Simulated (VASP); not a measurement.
Here is a VASP 6.6.1 calculation.

INCAR

```
SYSTEM = HfZrSe3
ALGO = Normal ; EDIFF = 1E-7
EDIFFG = -0.08 ; ENCUT = 500
GGA = PE ; GGA_COMPAT = .False.
IBRION = 2 ; ISIF = 3
ISMEAR = 0 ; LASPH = .True.
LCHARG = .False. ; LREAL = .False.
LWAVE = .False. ; NELM = 120
NELMIN = 4 ; NSW = 36
PREC = Accurate ; SIGMA = 0.15
```

KPOINTS

```
k-points
0
Gamma
  3 3 3
  0 0 0
```

Contents of POSCAR:

```
HfZrSe3
1.0
    4.6137766700      0.0000000000      0.0000000000
    0.0000000000      4.6137766700      0.0000000000
    0.0000000000      0.0000000000      4.6137766700
Zr Hf Se
1 1 3
Direct
    0.5000000000      0.5000000000      0.5000000000
    0.0000000000      0.0000000000      0.0000000000
    0.5000000000      0.5000000000      0.0000000000
    0.0000000000      0.5000000000      0.5000000000
    0.5000000000      0.0000000000      0.5000000000
```

Potentials or basis: VASP PAW PBE potentials, release 64 (Zr_sv, Hf_pv, Se).

Launch:

```console
$ cat potpaw_PBE.64/Zr_sv/POTCAR potpaw_PBE.64/Hf_pv/POTCAR potpaw_PBE.64/Se/POTCAR > POTCAR
$ mpirun -np 1 vasp_std > vasp.out
```

Task: Estimate the relaxed cell.

Result: a = 5.113 Å, b = 5.113 Å, c = 5.113 Å, α = 90.00°, β = 90.00°, γ = 90.00°.

Task: Predict the relaxed volume.

Result: 26.74 Å³/atom.

Task: What does it give for the space group after relaxing (to 0.1 Å)?

Result: Pm-3m (No. 221).

Final structure:
```
CELL_PARAMETERS angstrom
5.11333 0.00000 0.00000
0.00000 5.11333 0.00000
0.00000 0.00000 5.11333
ATOMIC_POSITIONS crystal
Zr 0.50000 0.50000 0.50000
Hf 0.00000 0.00000 0.00000
Se 0.50000 0.50000 0.00000
Se 0.00000 0.50000 0.50000
Se 0.50000 0.00000 0.50000
```

Caveat: the k points lie up to 0.41 Å⁻¹ apart in the final cell; the volume moved by over 15 % at a fixed basis, so the end points are rough; the highest band isn't always empty, so the run may have too few bands.

Run time: the PBE cell relaxation behind this (5 atoms in its input) needed 3.3 min of wall time on one MPI rank of Intel Xeon (Emerald Rapids). The host was shared with other jobs, which can slow a run.

Refining the calculation:

There is a warning in the output of the VASP run above:

```
Your highest band is occupied at some k-points! Unless you are
performing a calculation for an insulator or semiconductor, without
unoccupied bands, you have included TOO FEW BANDS!! Please increase
the parameter NBANDS in file INCAR to ensure that the highest band
is unoccupied at all k-points. It is always recommended to include
a few unoccupied bands to accelerate the convergence of
molecular-dynamics runs (even for insulators or semiconductors),
since the presence of unoccupied bands improves wavefunction
prediction and helps to suppress 'band-crossings'.
```

With 24 bands the highest one wasn't always empty. A run without an empty band can't tell whether further states should be occupied, and if they should, its results are off.

The run was repeated with this line in the INCAR, and nothing else changed:

```
NBANDS = 34
```

The warning no longer appears.

|  | first run | second run |
| --- | --- | --- |
| energy per atom, σ → 0 (eV) | -5.9194 | -5.9253 |
| relaxed volume per atom (Å³) | 26.74 | 26.69 |
| relaxed length of the first cell vector (Å) | 5.113 | 5.110 |

With the change the energy per atom falls by 0.0059 eV. As far as this setting goes, the second run's values are the better ones. But the second run ends far from its input cell, whose plane waves it kept, so it should be relaxed again from there. The other settings and the input cell are as before, and weren't tested.

Both runs used VASP 6.6.1, the later one in a build with local bug fixes that don't change this comparison. The second took 70 s on one core of an Intel Xeon 6975P-C, on a shared host.
